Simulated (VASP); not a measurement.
Runs of VASP 6.6.1 on MgO. The structure is that of space group P6_3mc (No. 186), or close to it. The cells are those of the table. 

| potentials or basis | cell | cutoff (eV) | second run | gap on the mesh (eV) | pressure (GPa) | largest force (eV/Å) |
| --- | --- | --- | --- | --- | --- | --- |
| VASP PAW LDA potentials, release 64 (Mg_sv, O) | a = 3.401, b = 3.401, c = 4.713 Å, angles 90.0, 90.0, 120.0°, 4 atoms | 600 | valence_matched | 3.26 | -3.8 | 1.02 |
| VASP PAW LDA potentials, release 64 (Mg, O) | a = 3.113, b = 3.113, c = 5.627 Å, angles 90.0, 90.0, 120.0°, 4 atoms | 520 | - | 3.55 | 2.4 | 1.04 |
| VASP PAW LDA potentials, release 64 (Mg_sv, O) | a = 3.353, b = 3.353, c = 4.849 Å, angles 90.0, 90.0, 120.0°, 4 atoms | 600 | valence_matched | 3.31 | -4.2 | 0.42 |
| VASP PAW LDA potentials, release 64 (Mg, O) | a = 3.031, b = 3.031, c = 5.935 Å, angles 90.0, 90.0, 120.0°, 4 atoms | 520 | - | 3.23 | 8.6 | (a) |
| VASP PAW LDA potentials, release 64 (Mg, O) | a = 3.563, b = 3.563, c = 4.294 Å, angles 90.0, 90.0, 120.0°, 4 atoms | 520 | - | (d) | 2.3 | (c) |
| VASP PAW LDA potentials, release 64 (Mg_sv, O) | a = 3.204, b = 3.204, c = 5.310 Å, angles 90.0, 90.0, 120.0°, 4 atoms | 600 | valence_matched | 3.53 | -1.3 | 0.71 |
| VASP PAW LDA potentials, release 64 (Mg, O) | a = 3.254, b = 3.254, c = 5.148 Å, angles 90.0, 90.0, 120.0°, 4 atoms | 520 | - | 3.44 | -4.3 | 0.45 |
| VASP PAW LDA potentials, release 64 (Mg_sv, O) | a = 3.492, b = 3.492, c = 4.471 Å, angles 90.0, 90.0, 120.0°, 4 atoms | 600 | valence_matched | 3.20 | -0.9 | 2.61 |
| VASP PAW LDA potentials, release 64 (Mg, O) | a = 3.401, b = 3.401, c = 4.713 Å, angles 90.0, 90.0, 120.0°, 4 atoms | 520 | - | 3.24 | -5.2 | (b) |
| VASP PAW LDA potentials, release 64 (Mg, O) | a = 3.353, b = 3.353, c = 4.849 Å, angles 90.0, 90.0, 120.0°, 4 atoms | 600 | - | 3.30 | -5.8 | 0.40 |
| VASP PAW LDA potentials, release 64 (Mg, O) | a = 3.492, b = 3.492, c = 4.471 Å, angles 90.0, 90.0, 120.0°, 4 atoms | 520 | - | 3.19 | -2.2 | 2.61 |
| VASP PAW LDA potentials, release 64 (Mg, O) | a = 3.353, b = 3.353, c = 4.849 Å, angles 90.0, 90.0, 120.0°, 4 atoms | 520 | - | 3.30 | -5.6 | 0.40 |

Alike in all rows: task single point; level LDA; no spin polarisation; k mesh 9 × 9 × 6; smearing gaussian 0.05 eV.

Task: Fill in the values left out.

Result: (a) 1.19; (b) 1.01; (c) 4.38; (d) 3.18.

Caveats: forces of over 1 eV/Å act on the atoms, so gaps and moduli don't describe the material at rest (some runs); the cutoff is under 1.25 times the usual one of these potentials, so pressure, stress and relaxed cells hold a basis-set (Pulay) error (some runs).

A k mesh can miss the band edges.

The runs don't all hold the same shells in valence.

Refining the calculation:

There is a fault in the input of some of the VASP runs behind these results. With these potentials the plane-wave cutoff is too low for an accurate stress. An incomplete basis shows most in the stress, where it acts as a false pressure (Pulay stress), and so also in a relaxed cell. The usual choice for stresses is about 1.3 times the largest ENMAX.

The runs in the next table were repeated with the change shown and all else as before. Rows with the same label are different runs. No other runs are compared here.

| run | change | quantity | first run | second run |
| --- | --- | --- | --- | --- |
| MgO, LDA, 9×9×6 mesh, Mg_sv, LELF .TRUE., LVHAR .TRUE. | ENCUT 600 → 650 | pressure (GPa) | -1.33 | -1.65 |
| MgO, LDA, 9×9×6 mesh, Mg_sv, LELF .TRUE., LVHAR .TRUE. | ENCUT 600 → 650 | pressure (GPa) | -4.25 | -4.56 |
| MgO, LDA, 9×9×6 mesh, Mg_sv | ENCUT 600 → 650 | pressure (GPa) | -3.80 | -4.11 |
| MgO, LDA, 9×9×6 mesh, Mg_sv, GGA CA | ENCUT 600 → 650 | largest force on an atom (eV/Å) | 2.607 | 2.608 |

As far as this setting goes, the second runs' values are the better ones. The other settings and the input cells are as before, and weren't tested. What the text above works out from the first values needs another look.

All runs used VASP 6.6.1, the later ones in a build with local bug fixes that don't change this comparison. The second runs took 23 s to 55 s each on one core of an Intel Xeon, on a shared host.

Launch command of the runs: `mpirun -np 1 vasp_std > vasp.out`
